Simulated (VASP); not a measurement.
Runs of VASP 6.6.1 on MgO. The structure is that of space group Fm-3m (No. 225), or close to it. The cells are those of the table. 

```tsv
task	potentials or basis	cell	k mesh	cutoff (eV)	smearing	second run	gap on the mesh (eV)	pressure (GPa)
single point	VASP PAW LDA potentials, release 64 (Mg, O)	a = 2.904 Å, angles 60.0, 60.0, 90.0°, 2 atoms	10 × 10 × 10	520	gaussian 0.01 eV	-	5.43	5.3
single point	VASP PAW LDA potentials, release 64 (Mg, O)	a = 2.930 Å, angles 60.0, 60.0, 90.0°, 2 atoms	10 × 10 × 10	520	gaussian 0.01 eV	-	5.15	(a)
relaxation of cell and atoms	VASP PAW LDA potentials, release 64 (Mg_sv, O)	relaxed from a = 2.982 Å, angles 60.0, 60.0, 90.0°, 2 atoms	14 × 14 × 14	600	fermi-dirac 0.05 eV	valence_matched	5.04	0.0
relaxation of cell and atoms	VASP PAW LDA potentials, release 64 (Mg, O)	relaxed to 4 GPa from a = 2.941 Å, angles 60.0, 60.0, 90.0°, 2 atoms	10 × 10 × 10	600	gaussian 0.01 eV	-	5.38	4.0
single point	VASP PAW LDA potentials, release 64 (Mg, O)	a = 2.953 Å, angles 60.0, 60.0, 90.0°, 2 atoms	10 × 10 × 10	520	gaussian 0.01 eV	-	4.92	-3.7
relaxation of cell and atoms	VASP PAW LDA potentials, release 64 (Mg, O)	relaxed to -2 GPa from a = 2.941 Å, angles 60.0, 60.0, 90.0°, 2 atoms	10 × 10 × 10	600	gaussian 0.01 eV	-	(b)	-2.0
```

Alike in all rows: level LDA; no spin polarisation.

Q: Estimate the missing entries.

A: (a) 0.3; (b) 5.03.

Caveats: the cell is relaxed towards a set pressure, so the enthalpy falls and the energy may rise (some runs); the cutoff is under 1.25 times the usual one of these potentials, so pressure, stress and relaxed cells hold a basis-set (Pulay) error (some runs).

A k mesh can miss the band edges.

The runs don't all hold the same shells in valence.

A second look at the settings:

A setting needs another look in one of the VASP runs behind these results (MgO, LDA, 14×14×14 mesh, Mg_sv). ENCUT = 600 eV leaves little margin over the default cutoff (ENMAX) of the Mg_sv potential. An incomplete basis shows most in the stress, where it acts as a false pressure (Pulay stress), and so also in a relaxed cell. The usual choice for stresses is about 1.3 times the largest ENMAX.

So the calculation was run again with this line in the INCAR, and nothing else changed:

```
ENCUT = 650
```

|  | first run | second run |
| --- | --- | --- |
| relaxed volume per atom (Å³) | 9.01 | 8.99 |
| gap on the k mesh (eV) | 5.04 | 5.06 |

Here the values hardly move, which could only be known by checking.

Both runs used VASP 6.6.1, the later one in a build with local bug fixes that don't change this comparison. The second took 26 s on one core of an Intel Xeon 6975P-C, on a shared host.

Launch command of the runs:

```sh
mpirun -np 1 vasp_std > vasp.out
```
